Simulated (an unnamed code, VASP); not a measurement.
# ZrSeS in two plane-wave programs

One calculation is typed for both programs; each brings its own data sets. How far apart do they land? The cell is taken from a series of runs on this material, whose earlier steps may have relaxed, scaled, displaced or heated it; both programs get it as it stands. Other levels of theory on this material are compared in a session of their own.

Program: the unnamed code. Level of theory: plane waves, with VASP 6.6.1 beside it; PBEsol. Results are calculated unless marked as measured.

### 1. Starting point

The cell holds 3 atoms: 1 Zr, 1 S and 1 Se. Its edges and angles: a = 3.575 Å, b = 3.575 Å, c = 30.000 Å, α = 90.0°, β = 90.0°, γ = 120.0°. Vacuum lies along c.

### 2. VASP: zone-centre phonons, PBEsol

Second derivatives magnify differences that forces hide, and they need a tight electronic threshold.

Lines of VASP's logs that name or quote its potential files are left out.

Contents of INCAR:

```
SYSTEM = ZrSeS
PREC = Accurate
ENCUT = 500
EDIFF = 1E-08
NELM = 120
ISMEAR = 0
SIGMA = 0.02
LREAL = .FALSE.
ALGO = Normal
GGA = PS
NBANDS = 18
LASPH = .TRUE.
LORBIT = 11
LWAVE = .FALSE.
LCHARG = .FALSE.
ISIF = 2
LDIPOL = .TRUE.
IDIPOL = 3
DIPOL = 0.5 0.5 0.332
LVHAR = .TRUE.
IBRION = 8
GGA_COMPAT = .FALSE.
EFERMI = MIDGAP
NELMDL = -8
KPAR = 2
```

Contents of POSCAR:

```
ZrSeS
1.0
    3.5747741265      0.0000000000      0.0000000000
   -1.7873870632      3.0958452063      0.0000000000
    0.0000000000      0.0000000000     30.0000000000
Zr S Se
1 1 1
Direct
    0.0000000000      0.0000000000      0.3348388350
    0.3333333333      0.6666666667      0.3830074262
    0.6666666667      0.3333333333      0.2788204054
```

Contents of KPOINTS:

```
Automatic mesh
0
Gamma
12 12 1
0 0 0
```

The projector-augmented-wave data sets are Zr_sv, S and Se (PBE family, release 64).

Started as:

```
$ mpirun -np 2 vasp_std
```

Numbers of over 12 decimals in the logs are rounded to 6 here.

What it wrote:

```text
[banner, memory and clock lines left out]
running    2 mpi-ranks, on    1 nodes
 distrk:  each k-point on    1 cores,    2 groups
 distr:  one band on    1 cores,    1 groups

 POSCAR found type information on POSCAR ZrS Se
 POSCAR found :  3 types and       3 ions
|                                                                             |
|               ----> ADVICE to this user running VASP <----                  |
|                                                                             |
|     You enforced a specific xc type in the INCAR file but a different       |
|     [... a line on the potential file left out ...]
|     I HOPE YOU KNOW WHAT YOU ARE DOING!                                     |
|                                                                             |

 LDA part: xc-table for (Slater+PW92), standard interpolation
 POSCAR, INCAR and KPOINTS ok, starting setup
 FFT: planning ... GRIDC
 FFT: planning ... GRID_SOFT
 FFT: planning ... GRID
 WAVECAR not read
 entering main loop
       N       E                     dE             d eps       ncg     rms          rms(c)
DAV:   1     0.146250573299E+03    0.14625E+03   -0.99043E+03   940   0.926E+02
DAV:   2    -0.376345750941E+01   -0.15001E+03   -0.14765E+03   914   0.209E+02
DAV:   3    -0.227807690015E+02   -0.19017E+02   -0.18968E+02  1272   0.628E+01
DAV:   4    -0.231693520862E+02   -0.38858E+00   -0.38787E+00   982   0.992E+00
DAV:   5    -0.231868419131E+02   -0.17490E-01   -0.17481E-01  1100   0.161E+00
DAV:   6    -0.231871219245E+02   -0.28001E-03   -0.27995E-03   992   0.240E-01
DAV:   7    -0.231871370184E+02   -0.15094E-04   -0.15093E-04  1102   0.375E-02
DAV:   8    -0.231871372206E+02   -0.20223E-06   -0.20220E-06  1016   0.621E-03    0.169E+01
DAV:   9    -0.216963599177E+02    0.14908E+01   -0.52544E+00   766   0.129E+01    0.755E+00
DAV:  10    -0.215849409295E+02    0.11142E+00   -0.76262E-01   928   0.456E+00    0.245E+00
DAV:  11    -0.215819899549E+02    0.29510E-02   -0.12583E-01   920   0.202E+00    0.951E-01
DAV:  12    -0.215788596504E+02    0.31303E-02   -0.14646E-02   958   0.887E-01    0.356E-01
DAV:  13    -0.215779164684E+02    0.94318E-03   -0.27062E-03   942   0.340E-01    0.146E-01
DAV:  14    -0.215774235109E+02    0.49296E-03   -0.65310E-04   982   0.148E-01    0.540E-02
[...]
DAV:  24    -0.215782901588E+02   -0.87939E-05   -0.33885E-07   882   0.137E-03    0.479E-04
DAV:  25    -0.215782935319E+02   -0.33731E-05   -0.51338E-08   878   0.682E-04    0.189E-04
DAV:  26    -0.215782955537E+02   -0.20218E-05   -0.37885E-08   822   0.517E-04    0.104E-04
DAV:  27    -0.215782961060E+02   -0.55234E-06   -0.29736E-09   798   0.209E-04    0.660E-05
DAV:  28    -0.215782962613E+02   -0.15527E-06    0.18061E-10   652   0.874E-05    0.438E-05
DAV:  29    -0.215782963371E+02   -0.75793E-07    0.35679E-10   626   0.604E-05    0.148E-05
DAV:  30    -0.215782963477E+02   -0.10562E-07    0.67225E-10   556   0.216E-05    0.885E-06
DAV:  31    -0.215782963540E+02   -0.63555E-08    0.66771E-10   544   0.195E-05
   1 F= -.21578296E+02 E0= -.21578296E+02  d E =-.179276E-08
 Linear response reoptimize wavefunctions to high precision
DAV:   1    -0.215782963552E+02   -0.11914E-08    0.70042E-10   564   0.697E-06
DAV:   2    -0.215782963552E+02    0.27285E-10    0.68732E-10   450   0.260E-06
 Linear response DOF=           6
 Linear response progress:
  Degree of freedom:   1/  6
       N       E                     dE             d eps       ncg     rms          rms(c)
RMM:   1    -0.713233904142E+00   -0.71323E+00    0.30084E+00  2913   0.148E+01
RMM:   2    -0.658381398527E+00    0.54853E-01   -0.21634E-01  4274   0.287E+00    0.236E-01
RMM:   3    -0.660755882619E+00   -0.23745E-02   -0.39751E-02  5097   0.891E-01    0.968E-02
RMM:   4    -0.663292296696E+00   -0.25364E-02   -0.96623E-03  6524   0.327E-01    0.536E-02
RMM:   5    -0.663615649046E+00   -0.32335E-03   -0.50067E-04  6691   0.103E-01    0.223E-02
RMM:   6    -0.663577004709E+00    0.38644E-04   -0.13403E-04  6803   0.529E-02    0.416E-03
[...]
RMM:  35    -0.811007137457E+00    0.15428E-07   -0.88688E-06  1376   0.225E-04    0.290E-05
RMM:  36    -0.811007153404E+00   -0.15947E-07   -0.83913E-06  1365   0.207E-04    0.356E-05
RMM:  37    -0.811007145158E+00    0.82463E-08   -0.79505E-06  1302   0.192E-04    0.400E-05
RMM:  38    -0.811007152799E+00   -0.76408E-08   -0.75381E-06  1271   0.178E-04    0.446E-05
RMM:  39    -0.811007145513E+00    0.72857E-08   -0.71379E-06  1301   0.166E-04    0.485E-05
RMM:  40    -0.811007147015E+00   -0.15016E-08   -0.67669E-06  1238   0.154E-04    0.526E-05
RMM:  41    -0.811007114853E+00    0.32161E-07   -0.64356E-06  1529   0.145E-04    0.541E-05
RMM:  42    -0.811007116362E+00   -0.15085E-08   -0.61023E-06  1199   0.134E-04    0.574E-05
 first order change of Fermi-energy   0.15438E+01
 force on displaced ion       1 direction 3 :  -0.000   0.000 -44.861
 Linear response progress:
  Degree of freedom:   3/  6
       N       E                     dE             d eps       ncg     rms          rms(c)
RMM:   1    -0.115192251195E+00   -0.11519E+00   -0.12399E-01  6927   0.176E+00
RMM:   2    -0.101935504363E+00    0.13257E-01   -0.12636E-02  5446   0.539E-01    0.140E-01
RMM:   3    -0.102379189799E+00   -0.44369E-03   -0.12720E-03  5672   0.177E-01    0.703E-02
[...]
RMM:   2    -0.139184349840E+00    0.33645E-01   -0.22432E-02  1337   0.659E-01    0.312E-01
RMM:   3    -0.136337826342E+00    0.28465E-02   -0.80333E-03  1289   0.339E-01    0.203E-01
RMM:   4    -0.136054584951E+00    0.28324E-03   -0.83677E-04  1279   0.142E-01    0.998E-02
RMM:   5    -0.136356762437E+00   -0.30218E-03   -0.36168E-04  1505   0.683E-02    0.269E-02
RMM:   6    -0.136450368932E+00   -0.93606E-04   -0.89570E-05  1610   0.330E-02    0.781E-03
RMM:   7    -0.136490867262E+00   -0.40498E-04   -0.19084E-05  1613   0.161E-02    0.484E-03
RMM:   8    -0.136541664623E+00   -0.50797E-04   -0.22791E-05  1584   0.959E-03    0.201E-03
RMM:   9    -0.136568140289E+00   -0.26476E-04   -0.29213E-05  1685   0.503E-03    0.142E-03
RMM:  10    -0.136596102010E+00   -0.27962E-04   -0.65148E-06  1570   0.316E-03    0.646E-04
RMM:  11    -0.136617198168E+00   -0.21096E-04   -0.75604E-06  1590   0.232E-03    0.396E-04
RMM:  12    -0.136624605233E+00   -0.74071E-05   -0.73994E-06  1621   0.156E-03    0.232E-04
RMM:  13    -0.136628832006E+00   -0.42268E-05   -0.41551E-06  1625   0.101E-03    0.128E-04
RMM:  14    -0.136629010309E+00   -0.17830E-06   -0.19106E-06  1581   0.797E-04    0.122E-04
RMM:  15    -0.136627155104E+00    0.18552E-05   -0.20836E-06  1642   0.523E-04    0.499E-05
RMM:  16    -0.136626227146E+00    0.92796E-06   -0.12717E-06  1639   0.327E-04    0.510E-05
RMM:  17    -0.136625639673E+00    0.58747E-06   -0.19328E-07  1718   0.157E-04    0.231E-05
RMM:  18    -0.136625308257E+00    0.33142E-06   -0.45478E-09  1750   0.834E-05    0.203E-05
RMM:  19    -0.136624736340E+00    0.57192E-06   -0.38403E-07  1510   0.721E-05    0.906E-06
RMM:  20    -0.136624584912E+00    0.15143E-06   -0.30603E-07  1612   0.470E-05    0.456E-06
RMM:  21    -0.136624562776E+00    0.22136E-07   -0.18655E-07  1570   0.346E-05    0.220E-06
RMM:  22    -0.136624577944E+00   -0.15168E-07   -0.77481E-08  1690   0.233E-05    0.196E-06
RMM:  23    -0.136624631997E+00   -0.54053E-07   -0.77081E-08  1541   0.196E-05    0.135E-06
RMM:  24    -0.136624639243E+00   -0.72459E-08   -0.81007E-08  1636   0.157E-05    0.606E-07
 first order change of Fermi-energy  -0.12182E+01
 force on displaced ion       2 direction 3 :   0.000   0.000  -3.327
 Linear response progress:
  Degree of freedom:   5/  6
       N       E                     dE             d eps       ncg     rms          rms(c)
RMM:   1    -0.830685166606E-01   -0.83069E-01   -0.23796E-02  6766   0.124E+00
RMM:   2    -0.771308469623E-01    0.59377E-02   -0.79572E-03  5281   0.375E-01    0.937E-02
RMM:   3    -0.775065861902E-01   -0.37574E-03   -0.13294E-03  5842   0.134E-01    0.548E-02
RMM:   4    -0.779563275861E-01   -0.44974E-03   -0.31808E-04  5611   0.808E-02    0.961E-03
RMM:   5    -0.779287453020E-01    0.27582E-04   -0.10697E-04  6299   0.334E-02    0.600E-03
RMM:   6    -0.779349537132E-01   -0.62084E-05   -0.20852E-05  6645   0.148E-02    0.332E-03
RMM:   7    -0.779442523815E-01   -0.92987E-05   -0.35150E-06  6874   0.659E-03    0.201E-03
RMM:   8    -0.779484930779E-01   -0.42407E-05   -0.88130E-06  6720   0.356E-03    0.444E-04
RMM:   9    -0.779501446789E-01   -0.16516E-05    0.39909E-06  6956   0.175E-03    0.294E-04
RMM:  10    -0.779506024706E-01   -0.45779E-06   -0.24712E-06  7065   0.906E-04    0.607E-05
RMM:  11    -0.779506848993E-01   -0.82429E-07    0.12355E-06  7122   0.462E-04    0.617E-05
RMM:  12    -0.779507539510E-01   -0.69052E-07   -0.82581E-07  6911   0.259E-04    0.407E-05
RMM:  13    -0.779506399697E-01    0.11398E-06    0.28791E-07  6880   0.151E-04    0.195E-05
RMM:  14    -0.779506712430E-01   -0.31273E-07   -0.30877E-07  7135   0.908E-05    0.125E-05
RMM:  15    -0.779506886608E-01   -0.17418E-07    0.80520E-08  7228   0.526E-05    0.870E-06
RMM:  16    -0.779507017703E-01   -0.13110E-07   -0.79516E-08  7015   0.324E-05    0.622E-06
RMM:  17    -0.779507234615E-01   -0.21691E-07    0.20902E-08  6684   0.233E-05    0.115E-06
RMM:  18    -0.779507249259E-01   -0.14644E-08   -0.23859E-08  6763   0.169E-05    0.808E-07
 first order change of Fermi-energy   0.15792E-03
 force on displaced ion       3 direction 1 :  -3.205  -0.001  -0.001
 Linear response progress:
  Degree of freedom:   6/  6
       N       E                     dE             d eps       ncg     rms          rms(c)
RMM:   1    -0.144855064153E+00   -0.14486E+00   -0.99901E-02  1784   0.163E+00
RMM:   2    -0.116071140627E+00    0.28784E-01   -0.12741E-02  1331   0.582E-01    0.236E-01
RMM:   3    -0.113770631877E+00    0.23005E-02   -0.64410E-03  1283   0.293E-01    0.139E-01
RMM:   4    -0.113522976223E+00    0.24766E-03   -0.69290E-04  1346   0.122E-01    0.840E-02
RMM:   5    -0.113745778320E+00   -0.22280E-03   -0.29130E-04  1488   0.655E-02    0.249E-02
RMM:   6    -0.113832630807E+00   -0.86852E-04   -0.81693E-05  1580   0.321E-02    0.122E-02
RMM:   7    -0.113901371626E+00   -0.68741E-04   -0.16717E-05  1584   0.173E-02    0.642E-03
RMM:   8    -0.113976096959E+00   -0.74725E-04   -0.10850E-05  1545   0.117E-02    0.283E-03
RMM:   9    -0.113991938954E+00   -0.15842E-04   -0.49555E-06  1662   0.557E-03    0.142E-03
RMM:  10    -0.114031796127E+00   -0.39857E-04   -0.88186E-06  1472   0.423E-03    0.717E-04
RMM:  11    -0.114054780536E+00   -0.22984E-04   -0.48068E-06  1604   0.284E-03    0.503E-04
RMM:  12    -0.114061064825E+00   -0.62843E-05   -0.16033E-06  1656   0.155E-03    0.261E-04
RMM:  13    -0.114064928043E+00   -0.38632E-05   -0.22086E-06  1600   0.106E-03    0.178E-04
RMM:  14    -0.114064840270E+00    0.87773E-07   -0.18663E-07  1523   0.106E-03    0.148E-04
[...]
RMM:  21    -0.114060956066E+00    0.13291E-07   -0.20579E-08  1660   0.318E-05    0.447E-06
RMM:  22    -0.114060994029E+00   -0.37963E-07   -0.13028E-08  1591   0.228E-05    0.183E-06
RMM:  23    -0.114061019046E+00   -0.25017E-07    0.33542E-08  1662   0.166E-05    0.151E-06
RMM:  24    -0.114061084437E+00   -0.65392E-07    0.53541E-09  1487   0.157E-05    0.102E-06
RMM:  25    -0.114061119860E+00   -0.35423E-07   -0.64719E-09  1553   0.131E-05    0.837E-07
RMM:  26    -0.114061140523E+00   -0.20663E-07   -0.15852E-08  1419   0.124E-05    0.189E-07
RMM:  27    -0.114061153820E+00   -0.13297E-07    0.66335E-09  1365   0.120E-05    0.191E-07
RMM:  28    -0.114061155281E+00   -0.14614E-08    0.15449E-08  1181   0.117E-05    0.149E-07
 first order change of Fermi-energy  -0.82220E+00
 force on displaced ion       3 direction 3 :   0.000   0.000  -3.310
 Linear response finished
```

Parts of OUTCAR (step 2):

```text
ion  position               nearest neighbor table
   1  0.000  0.000  0.335-   2 2.52   2 2.52   2 2.52   3 2.66   3 2.66   3 2.66
   2  0.333  0.667  0.383-   1 2.52   1 2.52   1 2.52
   3  0.667  0.333  0.279-   1 2.66   1 2.66   1 2.66

  LATTYP: Found a hexagonal cell.
 ALAT       =     3.5747741265
 C/A-ratio  =     8.3921386187

 Subroutine GETGRP returns: Found  6 space group operations
 (whereof  6 operations were pure point group operations)

The static configuration has the point symmetry C_3v.

 Found     19 irreducible k-points:

   k-points           NKPTS =     19   k-points in BZ     NKDIM =     19   number of bands    NBANDS=     18

   dimension x,y,z NGX =    28 NGY =   28 NGZ =  224
   dimension x,y,z NGXF=    56 NGYF=   56 NGZF=  448

   ENCUT  =  500.0 eV  36.75 Ry    6.06 a.u.   6.52  6.52 54.70*2*pi/ulx,y,z

   NELECT =      24.0000    total number of electrons

 k-points in reciprocal lattice and weights: Automatic mesh
   0.00000000  0.00000000  0.00000000       0.007
   0.08333333  0.00000000  0.00000000       0.042
   0.16666667  0.00000000  0.00000000       0.042
   0.25000000  0.00000000  0.00000000       0.042
   0.33333333  0.00000000  0.00000000       0.042
   0.41666667  0.00000000  0.00000000       0.042
   0.50000000  0.00000000  0.00000000       0.021
   0.08333333  0.08333333  0.00000000       0.042
   0.16666667  0.08333333  0.00000000       0.083
[...]
0.33333333  0.25000000  0.00000000       0.083
   0.33333333  0.33333333  0.00000000       0.014

 dipolmoment           0.000000      0.000000     -0.000446 electrons x Angstroem

 average (electrostatic) potential at core
       1 -87.1251       2 -94.4728       3 -60.7237

  Total        2.0976224      2.0976224      0.0568988      0.0000000      0.0000000      0.0000000
  in kB       10.1225236     10.1225236      0.2745770      0.0000000      0.0000000      0.0000000
  external PRESSURE =       6.8398747 kB  Pullay stress =       0.0000000 kB

  energy-cutoff  :      500.00
  volume of cell :      332.01
      direct lattice vectors                 reciprocal lattice vectors
     3.574774126  0.000000000  0.000000000     0.279737954  0.161506783  0.000000000
    -1.787387063  3.095845206  0.000000000     0.000000000  0.323013566  0.000000000
     0.000000000  0.000000000 30.000000000     0.000000000  0.000000000  0.033333333

 POSITION                                       TOTAL-FORCE (eV/Angst)
 -----------------------------------------------------------------------------------
      0.00000      0.00000     10.04517        -0.000000     -0.000000      0.009417
     -0.00000      2.06390     11.49022         0.000000      0.000000      0.019216
      1.78739      1.03195      8.36461        -0.000000     -0.000000     -0.028633
 -----------------------------------------------------------------------------------
    total drift:                               -0.000000     -0.000000     -0.000203

 Eigenvectors and eigenvalues of the dynamical matrix
 ----------------------------------------------------

   1 f  =   11.608871 THz    72.940690 2PiTHz  387.230266 cm-1    48.010412 meV
             X         Y         Z           dx          dy          dz
      0.000000  0.000000 10.045165    -0.000000    0.000000    0.949492
     -0.000000  2.063897 11.490223    -0.000000    0.000000   -0.300616
      1.787387  1.031948  8.364612    -0.000000   -0.000000   -0.089975

   2 f  =    7.605634 THz    47.787608 2PiTHz  253.696642 cm-1    31.454361 meV
             X         Y         Z           dx          dy          dz
      0.000000  0.000000 10.045165    -0.000000    0.000000   -0.156487
     -0.000000  2.063897 11.490223    -0.000000    0.000000   -0.702160
      1.787387  1.031948  8.364612    -0.000000    0.000000    0.694610

   3 f  =    6.773644 THz    42.560059 2PiTHz  225.944434 cm-1    28.013527 meV
             X         Y         Z           dx          dy          dz
      0.000000  0.000000 10.045165     0.237646    0.113636   -0.000000
     -0.000000  2.063897 11.490223    -0.826366   -0.395147   -0.000000
      1.787387  1.031948  8.364612     0.273027    0.130554    0.000000

   4 f  =    6.773644 THz    42.560059 2PiTHz  225.944434 cm-1    28.013527 meV
             X         Y         Z           dx          dy          dz
      0.000000  0.000000 10.045165    -0.113636    0.237646   -0.000000
     -0.000000  2.063897 11.490223     0.395147   -0.826366   -0.000000
      1.787387  1.031948  8.364612    -0.130554    0.273027   -0.000000

   5 f  =    3.338886 THz    20.978840 2PiTHz  111.373253 cm-1    13.808517 meV
             X         Y         Z           dx          dy          dz
      0.000000  0.000000 10.045165    -0.628806   -0.300701   -0.000000
     -0.000000  2.063897 11.490223     0.032629    0.015603   -0.000000
      1.787387  1.031948  8.364612     0.646078    0.308961    0.000000

   6 f  =    3.338886 THz    20.978840 2PiTHz  111.373253 cm-1    13.808517 meV
             X         Y         Z           dx          dy          dz
      0.000000  0.000000 10.045165     0.300701   -0.628806   -0.000000
     -0.000000  2.063897 11.490223    -0.015603    0.032629   -0.000000
      1.787387  1.031948  8.364612    -0.308961    0.646078   -0.000000

   7 f/i=    0.022562 THz     0.141763 2PiTHz    0.752596 cm-1     0.093310 meV
             X         Y         Z           dx          dy          dz
      0.000000  0.000000 10.045165    -0.347687    0.569128   -0.000000
     -0.000000  2.063897 11.490223    -0.208315    0.340990   -0.000000
      1.787387  1.031948  8.364612    -0.327871    0.536692   -0.000000

   8 f/i=    0.022562 THz     0.141763 2PiTHz    0.752596 cm-1     0.093310 meV
             X         Y         Z           dx          dy          dz
      0.000000  0.000000 10.045165    -0.569128   -0.347687   -0.000000
     -0.000000  2.063897 11.490223    -0.340990   -0.208315   -0.000000
      1.787387  1.031948  8.364612    -0.536692   -0.327871   -0.000000

   9 f/i=    6.067569 THz    38.123661 2PiTHz  202.392321 cm-1    25.093438 meV
             X         Y         Z           dx          dy          dz
      0.000000  0.000000 10.045165    -0.000000   -0.000000   -0.271988
     -0.000000  2.063897 11.490223     0.000000   -0.000000   -0.645447
      1.787387  1.031948  8.364612     0.000000   -0.000000   -0.713738

 ELASTIC MODULI CONTR FROM IONIC RELAXATION (kBar)
 Direction    XX          YY          ZZ          XY          YZ          ZX
 --------------------------------------------------------------------------------
 XX        -100.5876    -52.9716   -147.1523     -0.0000     60.6672      0.0000
 YY         -52.9716   -100.5876   -147.1523     -0.0000    -60.6672     -0.0000
 ZZ        -147.1523   -147.1523   -282.3774     -0.0000      0.0000      0.0000
 XY          -0.0000     -0.0000     -0.0000    -23.8080     -0.0000     55.6527
 YZ          60.6672    -60.6672      0.0000     -0.0000   -163.3493     -0.0000
 ZX           0.0000     -0.0000      0.0000     55.6527     -0.0000   -135.9217
 --------------------------------------------------------------------------------

 vacuum level on the upper side and lower side of the slab         2.203         2.211
```

Energies printed during the response cycles are not total energies of the cell.

### Going back: the dipole correction in a response run

The input of VASP's phonon run in step 2 combines linear response (IBRION = 8) with the dipole correction (LDIPOL). VASP doesn't warn of that, but in this version the combination can spoil the modes that move atoms along the normal. The modes show it: a free slab can be moved in any direction at no cost, so three of them must be zero, yet only two lie within 10 cm⁻¹ of zero.

The rerun leaves the dipole correction out. Changes to INCAR:

```diff
-LDIPOL = .TRUE.
-IDIPOL = 3
-DIPOL = 0.5 0.5 0.332
-LVHAR = .TRUE.
```

VASP rounds the bands to 24 for these ranks. The runs side by side:

| run | LDIPOL |
| --- | --- |
| first run | on |
| rerun | off |
| finite displacements | on |

The modes in cm⁻¹, with imaginary ones negative and each column sorted, so that a row need not be the same vibration throughout:

| no. | first run | rerun | finite displacements |
| --- | --- | --- | --- |
| 1 | -202.4 | -0.1 | -0.1 |
| 2 | -0.8 | -0.1 | -0.1 |
| 3 | -0.8 | 0.0 | 0.0 |
| 4 | 111.4 | 110.6 | 110.8 |
| 5 | 111.4 | 110.6 | 110.8 |
| 6 | 225.9 | 225.9 | 225.9 |
| 7 | 225.9 | 225.9 | 225.9 |
| 8 | 253.7 | 238.3 | 238.3 |
| 9 | 387.2 | 340.5 | 341.1 |

Finite displacements (IBRION = 6) are an independent check, and do work with the dipole correction. Row by row, the rerun and that check differ by at most 0.6 cm⁻¹. The first run was on 2 MPI ranks of AMD EPYC 7R43 (Zen 3), shared host. The new runs used another build of VASP 6.6.1, on 16 MPI ranks of AMD EPYC (Zen 4) in a virtual machine, shared host.

Row by row, the first run and the rerun differ most at no. 1 (-202.4 against -0.1 cm⁻¹), no. 8 (253.7 against 238.3 cm⁻¹) and no. 9 (387.2 against 340.5 cm⁻¹). The new values replace the first ones. The other numbers above are still those of the first settings.

[end of part 1 of 2]

[Lines on the potential files, build, host, timing and source positions are cut from VASP's logs without a mark.]

[Logs are printed without paths, hosts, clocks, repeated set-up lines and the standing remarks that a program may print on its own settings, such as how far it seeks lower states.]

[Hosts, paths, dates, database ids (printed as entryN), source tags and the programs' standing remarks are cut or masked in the printed files.]

[VASP runs that did not converge can be left out without a line of their own.]
